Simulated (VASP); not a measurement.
Crystal: Be4TeSe3.

```
Be Te Se
1.0
    -2.67965    2.66866    5.19234
     2.63607   -2.55293    5.11259
     2.68362    2.55690   -5.13440
Be Te Se
4 1 3
Cartesian
  4.0234 1.2286 1.1998
  1.2207 3.9367 1.2244
  1.3305 1.4612 3.8561
  1.2558 1.1807 -1.1781
  2.5990 2.5541 -0.1671
  0.1616 2.6608 2.6795
  2.7793 0.0548 2.6028
  2.5391 2.5612 5.0874
```

The cell was built by a generator and needn't be a form met in nature.

| Quantity | Value |
| --- | --- |
| Program | VASP 6.6.1 |
| Task | relaxation of cell and atoms |
| Functional | PBE |
| Potentials or basis | VASP PAW PBE potentials, release 64 (Be, Te, Se) |
| Cutoff | 520 eV |
| k mesh | 5 × 5 × 5 |
| Occupations | gaussian, width 0.05 eV |
| Spin | no spin polarisation |

At the start: pressure 5.7 GPa; volume 17.90 Å³/atom.

Problem. How do energy, volume and symmetry change on relaxing?

Solution. Over 16 steps the energy falls by 148.2 meV/atom and the volume is 18.66 Å³/atom (+4.3 %); space group I-42m (No. 121, to 0.05 Å).

The path:
| step | energy change (eV) | largest force (eV/Å) | pressure (GPa) | volume (Å³) |
| --- | --- | --- | --- | --- |
| 1 | 0.0000 | 2.5022 | 5.74 | 143.21 |
| 2 | -0.8711 | 0.7766 | -2.47 | 156.85 |
| 3 | -0.8711 | 0.7932 | -2.43 | 156.66 |
| 4 | -1.0975 | 0.5005 | -1.09 | 152.19 |
| 5 | -1.1575 | 0.2884 | 0.35 | 148.65 |
| 6 | -1.1576 | 0.2856 | 0.27 | 148.82 |
| 7 | -1.1766 | 0.1416 | 0.06 | 149.24 |
| 8 | -1.1768 | 0.1414 | 0.01 | 149.30 |
| 9 | -1.1817 | 0.0936 | -0.04 | 149.42 |
| 10 | -1.1829 | 0.0757 | -0.08 | 149.52 |
| 11 | -1.1846 | 0.0496 | 0.04 | 149.30 |
| 12 | -1.1850 | 0.0477 | 0.12 | 149.12 |
| 13 | -1.1857 | 0.0310 | -0.05 | 149.49 |
| 14 | -1.1857 | 0.0312 | -0.07 | 149.48 |
| 15 | -1.1857 | 0.0322 | -0.06 | 149.47 |
| 16 | -1.1858 | 0.0151 | 0.02 | 149.31 |

Final structure:
```
CELL_PARAMETERS angstrom
-2.65341 2.65622 5.30030
2.65299 -2.65390 5.30104
2.65256 2.65286 -5.29981
ATOMIC_POSITIONS crystal
Be 0.35853 0.89050 0.99532
Be 0.88527 0.36351 0.99515
Be 0.62440 0.63001 0.52063
Be 0.09800 0.10340 0.46765
Te 0.49141 0.49703 0.99439
Se 0.74188 0.24713 0.49531
Se 0.24182 0.74716 0.49534
Se 0.99125 0.99668 0.99438
```

Timing: the PBE cell relaxation behind this (8 atoms in its input) needed 6.7 min on 2 MPI ranks of Intel Xeon Platinum 8488C (Sapphire Rapids). Command: `mpirun -np 2 vasp_std > vasp.out`. The host was shared with other jobs.

A closer look at the VASP input:

The output of the VASP run above holds a warning:

```
You have a (more or less) 'small supercell' and for smaller cells
it is recommended to use the reciprocal-space projection scheme!
The real-space optimization is not efficient for small cells and it
is also less accurate ...
Therefore, set LREAL=.FALSE. in the INCAR file.
```

LREAL = Auto evaluates the projectors on a real-space grid. That approximation is meant to save time in large cells, and LREAL = .FALSE. avoids its error.

So the calculation was run again with this line in the INCAR, all else as before:

```
LREAL = .FALSE.
```

The warning no longer appears.

|  | first run | second run |
| --- | --- | --- |
| relaxed volume per atom (Å³) | 18.66 | 18.69 |

Here the values hardly move, which could only be known by checking.

Both runs used VASP 6.6.1, the later one in a build with local bug fixes. The second took 6.9 min on one core of an Intel Xeon 6975P-C, on a shared host.
